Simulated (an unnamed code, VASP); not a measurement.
# Cross-check of Te2Pt between VASP and the unnamed code

Aim: how closely do two programs agree when they are given the same cell, functional and k mesh? The cell is taken from a series of runs on this material, whose earlier steps may have relaxed, scaled, displaced or heated it; both programs get it as it stands.

Main program and level: unnamed code; plane waves, with VASP 6.6.1 beside it; PBE.

**1. Starting point**

The cell holds 3 atoms: 1 Pt and 2 Te. Its edges and angles: a = 3.904 Å, b = 3.904 Å, c = 31.000 Å, α = 90.0°, β = 90.0°, γ = 120.0°. Vacuum lies along c.

**2. VASP: zone-centre phonons, PBE**

Second derivatives magnify differences that forces hide, and they need a tight electronic threshold.

Lines of VASP's logs that name or quote its potential files are left out.

Input file INCAR:

```
SYSTEM = Te2Pt
PREC = Accurate
ENCUT = 500
EDIFF = 1E-08
NELM = 120
ISMEAR = 1
SIGMA = 0.2
LREAL = .FALSE.
ALGO = Normal
GGA = PE
NBANDS = 17
LASPH = .TRUE.
LORBIT = 11
LWAVE = .FALSE.
LCHARG = .FALSE.
ISIF = 2
LDIPOL = .TRUE.
IDIPOL = 3
DIPOL = 0.5 0.5 0.323
LVHAR = .TRUE.
IBRION = 8
GGA_COMPAT = .FALSE.
NELMDL = -8
KPAR = 2
```

Input file POSCAR:

```
Te2Pt
1.0
    3.9035773718      0.0000000000      0.0000000000
   -1.9517886859      3.3805971697      0.0000000000
    0.0000000000      0.0000000000     31.0000000000
Pt Te
1 2
Direct
    0.3333333333      0.6666666667      0.3225806452
    0.6666666666      0.3333333334      0.3724538086
    0.6666666666      0.3333333334      0.2727074818
```

Input file KPOINTS:

```
Automatic mesh
0
Gamma
12 12 1
0 0 0
```

PAW data sets: Pt and Te (PBE family, release 64).

Started as:

```sh
> mpirun -np 2 vasp_std
```

Numbers of over 12 decimals in the logs are rounded to 6 here.

What it wrote:

```text
[banner, memory and clock lines left out]
running    2 mpi-ranks, on    1 nodes
 distrk:  each k-point on    1 cores,    2 groups
 distr:  one band on    1 cores,    1 groups

 POSCAR found type information on POSCAR PtTe
 POSCAR found :  2 types and       3 ions
 LDA part: xc-table for (Slater+PW92), standard interpolation
 POSCAR, INCAR and KPOINTS ok, starting setup
 FFT: planning ... GRIDC
 FFT: planning ... GRID_SOFT
 FFT: planning ... GRID
 WAVECAR not read
 entering main loop
       N       E                     dE             d eps       ncg     rms          rms(c)
DAV:   1     0.159109850525E+03    0.15911E+03   -0.62669E+03   646   0.860E+02
DAV:   2     0.592127032980E+01   -0.15319E+03   -0.14581E+03  1068   0.142E+02
DAV:   3    -0.125414511955E+02   -0.18463E+02   -0.18165E+02   843   0.609E+01
DAV:   4    -0.129145150284E+02   -0.37306E+00   -0.37113E+00   852   0.102E+01
DAV:   5    -0.129228465729E+02   -0.83315E-02   -0.83306E-02  1077   0.157E+00
DAV:   6    -0.129229129326E+02   -0.66360E-04   -0.66359E-04   910   0.118E-01
DAV:   7    -0.129229163214E+02   -0.33888E-05   -0.33891E-05  1073   0.226E-02
DAV:   8    -0.129229163730E+02   -0.51608E-07   -0.51345E-07   933   0.230E-03    0.129E+01
DAV:   9    -0.127025055351E+02    0.22041E+00   -0.13940E+00   660   0.922E+00    0.803E+00
DAV:  10    -0.127416692843E+02   -0.39164E-01   -0.12608E+00   774   0.954E+00    0.273E+00
DAV:  11    -0.125889358651E+02    0.15273E+00   -0.55356E-01   730   0.609E+00    0.396E-01
DAV:  12    -0.125914129579E+02   -0.24771E-02   -0.37400E-02   855   0.112E+00    0.293E-01
DAV:  13    -0.125907170725E+02    0.69589E-03   -0.26243E-03   841   0.401E-01    0.117E-01
DAV:  14    -0.125907238193E+02   -0.67468E-05   -0.96162E-05   874   0.703E-02    0.646E-02
[...]
DAV:  24    -0.125908607912E+02   -0.84895E-06   -0.38160E-08   620   0.601E-04    0.476E-04
DAV:  25    -0.125908610973E+02   -0.30606E-06   -0.31674E-09   658   0.275E-04    0.218E-04
DAV:  26    -0.125908612216E+02   -0.12430E-06   -0.33114E-09   620   0.383E-04    0.190E-04
DAV:  27    -0.125908612861E+02   -0.64561E-07    0.18167E-10   671   0.829E-05    0.994E-05
DAV:  28    -0.125908613640E+02   -0.77891E-07   -0.95023E-10   640   0.117E-04    0.100E-04
DAV:  29    -0.125908613851E+02   -0.21067E-07    0.38669E-10   677   0.684E-05    0.463E-05
DAV:  30    -0.125908614031E+02   -0.18045E-07    0.29972E-10   635   0.959E-05    0.240E-05
DAV:  31    -0.125908614072E+02   -0.40855E-08    0.43336E-10   641   0.214E-05
   1 F= -.12590861E+02 E0= -.12589593E+02  d E =-.380601E-02
 Linear response reoptimize wavefunctions to high precision
DAV:   1    -0.125908614093E+02   -0.21219E-08    0.43990E-10   509   0.133E-05
DAV:   2    -0.125908614094E+02   -0.30923E-10    0.46101E-10   606   0.353E-06
 Linear response DOF=           4
 Linear response progress:
  Degree of freedom:   1/  4
       N       E                     dE             d eps       ncg     rms          rms(c)
RMM:   1    -0.259198775890E+00   -0.25920E+00   -0.27465E-01  4575   0.327E+00
RMM:   2    -0.255053183793E+00    0.41456E-02   -0.62063E-03  3863   0.461E-01    0.163E-01
RMM:   3    -0.255187607944E+00   -0.13442E-03   -0.27903E-04  3818   0.104E-01    0.999E-02
RMM:   4    -0.255804191290E+00   -0.61658E-03   -0.44311E-04  3993   0.114E-01    0.180E-02
RMM:   5    -0.255731759251E+00    0.72432E-04   -0.20277E-05  4038   0.302E-02    0.791E-03
RMM:   6    -0.255713443477E+00    0.18316E-04   -0.41006E-06  4108   0.109E-02    0.168E-03
RMM:   7    -0.255702417115E+00    0.11026E-04   -0.39252E-06  4268   0.479E-03    0.101E-03
RMM:   8    -0.255692668729E+00    0.97484E-05   -0.45332E-06  4190   0.152E-03    0.213E-04
RMM:   9    -0.255691332967E+00    0.13358E-05    0.47027E-07  4506   0.418E-04    0.122E-04
RMM:  10    -0.255690964777E+00    0.36819E-06   -0.58722E-08  4302   0.207E-04    0.313E-05
RMM:  11    -0.255691295138E+00   -0.33036E-06   -0.57337E-09  4599   0.662E-05    0.139E-05
RMM:  12    -0.255691504079E+00   -0.20894E-06   -0.87938E-09  4482   0.370E-05    0.534E-06
RMM:  13    -0.255691541163E+00   -0.37085E-07    0.16176E-09  4577   0.253E-05    0.121E-06
RMM:  14    -0.255691534961E+00    0.62022E-08   -0.10094E-08  4550   0.174E-05    0.975E-07
 first order change of Fermi-energy   0.21293E-03
 force on displaced ion       1 direction 1 :  -5.324  -0.006   0.000
 Linear response progress:
  Degree of freedom:   2/  4
       N       E                     dE             d eps       ncg     rms          rms(c)
RMM:   1    -0.311950932399E+00   -0.31195E+00   -0.32321E-01  1511   0.345E+00
RMM:   2    -0.294600919069E+00    0.17350E-01   -0.14042E-02  1103   0.676E-01    0.509E-01
RMM:   3    -0.294218844423E+00    0.38207E-03   -0.72749E-02  1181   0.875E-01    0.591E-01
RMM:   4    -0.274097643899E+00    0.20121E-01   -0.13705E-02  1093   0.416E-01    0.113E-01
RMM:   5    -0.274173828663E+00   -0.76185E-04   -0.88747E-04  1128   0.119E-01    0.465E-02
RMM:   6    -0.274236228208E+00   -0.62400E-04   -0.24584E-05  1150   0.244E-02    0.335E-02
RMM:   7    -0.274418314942E+00   -0.18209E-03   -0.34352E-05  1147   0.266E-02    0.583E-03
RMM:   8    -0.274432233271E+00   -0.13918E-04   -0.10256E-06  1145   0.477E-03    0.401E-03
RMM:   9    -0.274461335959E+00   -0.29103E-04   -0.36439E-06  1128   0.742E-03    0.183E-03
RMM:  10    -0.274478040593E+00   -0.16705E-04   -0.11169E-06  1159   0.329E-03    0.122E-03
RMM:  11    -0.274484678999E+00   -0.66384E-05   -0.29801E-07  1121   0.160E-03    0.796E-04
RMM:  12    -0.274503126191E+00   -0.18447E-04   -0.10589E-06  1158   0.231E-03    0.479E-04
RMM:  13    -0.274511056477E+00   -0.79303E-05   -0.18060E-07  1215   0.117E-03    0.362E-04
RMM:  14    -0.274515150039E+00   -0.40936E-05    0.70537E-07  1179   0.833E-04    0.151E-04
RMM:  15    -0.274513566646E+00    0.15834E-05   -0.70128E-07  1265   0.637E-04    0.910E-05
RMM:  16    -0.274512674084E+00    0.89256E-06    0.21711E-07  1238   0.323E-04    0.798E-05
RMM:  17    -0.274512202305E+00    0.47178E-06    0.27486E-07  1210   0.204E-04    0.263E-05
RMM:  18    -0.274511589939E+00    0.61237E-06    0.11518E-07  1209   0.870E-05    0.193E-05
RMM:  19    -0.274511057685E+00    0.53225E-06   -0.66385E-09  1204   0.623E-05    0.867E-06
RMM:  20    -0.274511051871E+00    0.58139E-08    0.31128E-08  1151   0.247E-05    0.497E-06
 first order change of Fermi-energy  -0.36972E-01
 force on displaced ion       1 direction 3 :   0.000  -0.000  -4.021
 Linear response progress:
  Degree of freedom:   3/  4
       N       E                     dE             d eps       ncg     rms          rms(c)
RMM:   1    -0.411508644354E-01   -0.41151E-01    0.30172E-02  6198   0.104E+00
RMM:   2    -0.405982231627E-01    0.55264E-03   -0.19501E-03  4122   0.222E-01    0.750E-02
RMM:   3    -0.405091794948E-01    0.89044E-04   -0.15853E-04  4101   0.600E-02    0.478E-02
RMM:   4    -0.404337459467E-01    0.75434E-04   -0.48795E-05  4266   0.272E-02    0.163E-02
RMM:   5    -0.404124306296E-01    0.21315E-04   -0.82285E-06  4411   0.903E-03    0.453E-03
RMM:   6    -0.404104551707E-01    0.19755E-05    0.16722E-06  4484   0.345E-03    0.208E-03
RMM:   7    -0.404103596897E-01    0.95481E-07    0.49654E-07  4488   0.122E-03    0.119E-03
RMM:   8    -0.404099978398E-01    0.36185E-06    0.77104E-07  4503   0.475E-04    0.300E-04
RMM:   9    -0.404099202689E-01    0.77571E-07    0.44476E-08  4519   0.369E-04    0.908E-05
RMM:  10    -0.404098756452E-01    0.44624E-07    0.15057E-07  4537   0.110E-04    0.242E-05
RMM:  11    -0.404098863473E-01   -0.10702E-07   -0.17234E-08  4565   0.409E-05    0.103E-05
RMM:  12    -0.404099021489E-01   -0.15802E-07    0.32059E-09  4622   0.214E-05    0.522E-06
RMM:  13    -0.404099176768E-01   -0.15528E-07    0.10769E-08  4493   0.161E-05    0.127E-06
RMM:  14    -0.404099180575E-01   -0.38065E-09    0.95006E-09  4414   0.117E-05    0.603E-07
 first order change of Fermi-energy  -0.17808E-04
 force on displaced ion       2 direction 1 :  -3.164  -0.001  -0.003
 Linear response progress:
  Degree of freedom:   4/  4
       N       E                     dE             d eps       ncg     rms          rms(c)
RMM:   1    -0.753309905685E-01   -0.75331E-01    0.10129E-01  1805   0.120E+00
RMM:   2    -0.742939675633E-01    0.10370E-02   -0.32045E-03  1122   0.345E-01    0.286E-01
RMM:   3    -0.743885533782E-01   -0.94586E-04   -0.20633E-02  1213   0.470E-01    0.330E-01
RMM:   4    -0.687986953191E-01    0.55899E-02   -0.35734E-03  1128   0.219E-01    0.114E-01
RMM:   5    -0.687266375598E-01    0.72058E-04   -0.33047E-04  1126   0.763E-02    0.246E-02
RMM:   6    -0.687844501322E-01   -0.57813E-04   -0.99563E-06  1141   0.168E-02    0.172E-02
RMM:   7    -0.688886991443E-01   -0.10425E-03   -0.47669E-06  1149   0.113E-02    0.433E-03
RMM:   8    -0.689203437363E-01   -0.31645E-04   -0.14901E-06  1150   0.589E-03    0.265E-03
RMM:   9    -0.689304653183E-01   -0.10122E-04   -0.21485E-07  1154   0.228E-03    0.190E-03
RMM:  10    -0.689867255551E-01   -0.56260E-04   -0.23604E-06  1161   0.433E-03    0.110E-03
RMM:  11    -0.689867444770E-01   -0.18922E-07    0.71260E-08  1167   0.693E-04    0.924E-04
RMM:  12    -0.690073262242E-01   -0.20582E-04   -0.44650E-07  1157   0.144E-03    0.438E-04
RMM:  13    -0.690196407916E-01   -0.12315E-04   -0.37511E-07  1205   0.914E-04    0.498E-04
RMM:  14    -0.690229023331E-01   -0.32615E-05   -0.36493E-07  1242   0.744E-04    0.399E-04
RMM:  15    -0.690236532439E-01   -0.75091E-06   -0.25184E-07  1256   0.417E-04    0.425E-04
 first order change of Fermi-energy  -0.11205E+01
 force on displaced ion       2 direction 3 :   0.000  -0.000  -7.438
 Linear response finished
```

Hardware: 2 MPI ranks of Intel Xeon Platinum 8488C (Sapphire Rapids), shared host.

From OUTCAR (step 2):

```text
ion  position               nearest neighbor table
   1  0.333  0.667  0.323-   2 2.73   3 2.73   2 2.73   3 2.73   2 2.73   3 2.73
   2  0.667  0.333  0.372-   1 2.73   1 2.73   1 2.73   3 3.09
   3  0.667  0.333  0.273-   1 2.73   1 2.73   1 2.73   2 3.09

  LATTYP: Found a hexagonal cell.
 ALAT       =     3.9035773718
 C/A-ratio  =     7.9414334718

 Subroutine GETGRP returns: Found 12 space group operations
 (whereof  6 operations were pure point group operations)

The static configuration has the point symmetry C_3v.
 The point group associated with its full space group is D_3h.

 Found     19 irreducible k-points:

   k-points           NKPTS =     19   k-points in BZ     NKDIM =     19   number of bands    NBANDS=     17

   dimension x,y,z NGX =    28 NGY =   28 NGZ =  240
   dimension x,y,z NGXF=    56 NGYF=   56 NGZF=  480

   ENCUT  =  500.0 eV  36.75 Ry    6.06 a.u.   7.12  7.12 56.52*2*pi/ulx,y,z

   NELECT =      22.0000    total number of electrons

 k-points in reciprocal lattice and weights: Automatic mesh
   0.00000000  0.00000000  0.00000000       0.007
   0.08333333 -0.00000000  0.00000000       0.042
   0.16666667 -0.00000000  0.00000000       0.042
   0.25000000 -0.00000000  0.00000000       0.042
   0.33333333 -0.00000000  0.00000000       0.042
   0.41666667  0.00000000  0.00000000       0.042
   0.50000000 -0.00000000  0.00000000       0.021
   0.08333333  0.08333333  0.00000000       0.042
   0.16666667  0.08333333  0.00000000       0.083
[...]
0.33333333  0.25000000  0.00000000       0.083
   0.33333333  0.33333333  0.00000000       0.014

 dipolmoment           0.000000      0.000000     -0.000000 electrons x Angstroem

 average (electrostatic) potential at core
       1 -76.2725       2 -97.1852       3 -97.1852

  Total       -0.0712582     -0.0712582     -0.0711609      0.0000000      0.0000000      0.0000000
  in kB       -0.2790794     -0.2790794     -0.2786980      0.0000000      0.0000000      0.0000000
  external PRESSURE =      -0.2789523 kB  Pullay stress =       0.0000000 kB

  energy-cutoff  :      500.00
  volume of cell :      409.09
      direct lattice vectors                 reciprocal lattice vectors
     3.903577372  0.000000000  0.000000000     0.256175273  0.147902863  0.000000000
    -1.951788686  3.380597170  0.000000000     0.000000000  0.295805726  0.000000000
     0.000000000  0.000000000 31.000000000     0.000000000  0.000000000  0.032258065

 POSITION                                       TOTAL-FORCE (eV/Angst)
 -----------------------------------------------------------------------------------
     -0.00000      2.25373     10.00000        -0.000000      0.000000     -0.000000
      1.95179      1.12687     11.54607         0.000000     -0.000000     -0.018545
      1.95179      1.12687      8.45393         0.000000     -0.000000      0.018545
 -----------------------------------------------------------------------------------
    total drift:                                0.000001     -0.000000      0.000007

 Eigenvectors and eigenvalues of the dynamical matrix
 ----------------------------------------------------

   1 f  =    4.687813 THz    29.454397 2PiTHz  156.368607 cm-1    19.387228 meV
             X         Y         Z           dx          dy          dz
     -0.000000  2.253731 10.000000     0.000000    0.000000   -0.000000
      1.951789  1.126866 11.546068    -0.000000   -0.000000   -0.707107
      1.951789  1.126866  8.453932    -0.000000   -0.000000    0.707107

   2 f  =    3.430532 THz    21.554671 2PiTHz  114.430246 cm-1    14.187536 meV
             X         Y         Z           dx          dy          dz
     -0.000000  2.253731 10.000000     0.000003    0.752849    0.000000
      1.951789  1.126866 11.546068    -0.000002   -0.465413   -0.000000
      1.951789  1.126866  8.453932    -0.000002   -0.465413   -0.000000

   3 f  =    3.430532 THz    21.554671 2PiTHz  114.430246 cm-1    14.187536 meV
             X         Y         Z           dx          dy          dz
     -0.000000  2.253731 10.000000    -0.752849    0.000003   -0.000000
      1.951789  1.126866 11.546068     0.465413   -0.000002    0.000000
      1.951789  1.126866  8.453932     0.465413   -0.000002    0.000000

   4 f  =    3.428291 THz    21.540589 2PiTHz  114.355484 cm-1    14.178267 meV
             X         Y         Z           dx          dy          dz
     -0.000000  2.253731 10.000000    -0.000000   -0.000000    0.661875
      1.951789  1.126866 11.546068     0.000000    0.000000   -0.530057
      1.951789  1.126866  8.453932     0.000000    0.000000   -0.530057

   5 f  =    2.649614 THz    16.648016 2PiTHz   88.381611 cm-1    10.957918 meV
             X         Y         Z           dx          dy          dz
     -0.000000  2.253731 10.000000    -0.000000    0.000000   -0.000000
      1.951789  1.126866 11.546068     0.000004    0.707107    0.000000
      1.951789  1.126866  8.453932    -0.000004   -0.707107    0.000000

   6 f  =    2.649614 THz    16.648016 2PiTHz   88.381611 cm-1    10.957918 meV
             X         Y         Z           dx          dy          dz
     -0.000000  2.253731 10.000000     0.000000    0.000000   -0.000000
      1.951789  1.126866 11.546068    -0.707107    0.000004   -0.000000
      1.951789  1.126866  8.453932     0.707107   -0.000004   -0.000000

   7 f/i=    0.000078 THz     0.000489 2PiTHz    0.002598 cm-1     0.000322 meV
             X         Y         Z           dx          dy          dz
     -0.000000  2.253731 10.000000    -0.245406    0.610733    0.000000
      1.951789  1.126866 11.546068    -0.198483    0.493958    0.000000
      1.951789  1.126866  8.453932    -0.198483    0.493958    0.000000

   8 f/i=    0.000078 THz     0.000489 2PiTHz    0.002598 cm-1     0.000322 meV
             X         Y         Z           dx          dy          dz
     -0.000000  2.253731 10.000000    -0.610733   -0.245406    0.000000
      1.951789  1.126866 11.546068    -0.493958   -0.198483    0.000000
      1.951789  1.126866  8.453932    -0.493958   -0.198483    0.000000

   9 f/i=    0.444856 THz     2.795112 2PiTHz   14.838796 cm-1     1.839775 meV
             X         Y         Z           dx          dy          dz
     -0.000000  2.253731 10.000000     0.000000    0.000000    0.749614
      1.951789  1.126866 11.546068     0.000000    0.000000    0.468016
      1.951789  1.126866  8.453932     0.000000    0.000000    0.468016

 ELASTIC MODULI CONTR FROM IONIC RELAXATION (kBar)
 Direction    XX          YY          ZZ          XY          YZ          ZX
 --------------------------------------------------------------------------------
 XX        -110.2336    -48.8443   -130.3867     -0.0000     -0.0000      0.0000
 YY         -48.8443   -110.2336   -130.3867      0.0000     -0.0000     -0.0000
 ZZ        -130.3867   -130.3867   -213.7405      0.0000     -0.0000     -0.0000
 XY          -0.0000      0.0000      0.0000    -30.6946     -0.0000      0.0000
 YZ          -0.0000     -0.0000     -0.0000     -0.0000    -64.3695     -0.0000
 ZX           0.0000     -0.0000     -0.0000      0.0000     -0.0000    -60.9473
 --------------------------------------------------------------------------------

 vacuum level on the upper side and lower side of the slab         2.304         2.304
```

Energies printed during the response cycles are not total energies of the cell.

**Rerun: the dipole correction in a response run**

The input of VASP's phonon run in step 2 combines linear response (IBRION = 8) with the dipole correction (LDIPOL). VASP doesn't warn of that, but in this version the combination can spoil the modes that move atoms along the normal. The modes show it: a free slab can be moved in any direction at no cost, so three of them must be zero, yet only two lie within 10 cm⁻¹ of zero.

The rerun leaves the dipole correction out. Changes to INCAR:

```diff
-LDIPOL = .TRUE.
-IDIPOL = 3
-DIPOL = 0.5 0.5 0.323
-LVHAR = .TRUE.
-KPAR = 2
+KPAR = 4
```

KPAR shares the k points among the ranks. Before and after:

| run | LDIPOL |
| --- | --- |
| first run | on |
| rerun | off |
| finite displacements | on |

The modes in cm⁻¹, with imaginary ones negative and each column sorted, so that a row need not be the same vibration throughout:

| no. | first run | rerun | finite displacements |
| --- | --- | --- | --- |
| 1 | -14.8 | 0.0 | 0.0 |
| 2 | 0.0 | 0.0 | 0.0 |
| 3 | 0.0 | 0.0 | 0.0 |
| 4 | 88.4 | 88.4 | 88.4 |
| 5 | 88.4 | 88.4 | 88.4 |
| 6 | 114.4 | 114.0 | 114.0 |
| 7 | 114.4 | 114.4 | 114.6 |
| 8 | 114.4 | 114.4 | 114.6 |
| 9 | 156.4 | 156.4 | 156.3 |

Finite displacements (IBRION = 6) are an independent check, and do work with the dipole correction. Row by row, the rerun and that check differ by at most 0.2 cm⁻¹. The first run was on 2 MPI ranks of Intel Xeon Platinum 8488C (Sapphire Rapids), shared host. The new runs used another build of VASP 6.6.1, on 4 MPI ranks of AMD EPYC (Zen 3) in a virtual machine, shared host.

Row by row, the first run and the rerun differ most at no. 1 (-14.8 against 0.0 cm⁻¹). The new values replace the first ones. The other numbers above are still those of the first settings.

[end of part 1 of 2]

[Lines on the potential files, build, host, timing and source positions are cut from VASP's logs without a mark.]

[Logs are printed without paths, hosts, clocks, repeated set-up lines and the standing remarks that a program may print on its own settings, such as how far it seeks lower states.]

[Hosts, paths, dates, database ids (printed as entryN), source tags and the programs' standing remarks are cut or masked in the printed files.]

[VASP runs that did not converge can be left out without a line of their own.]
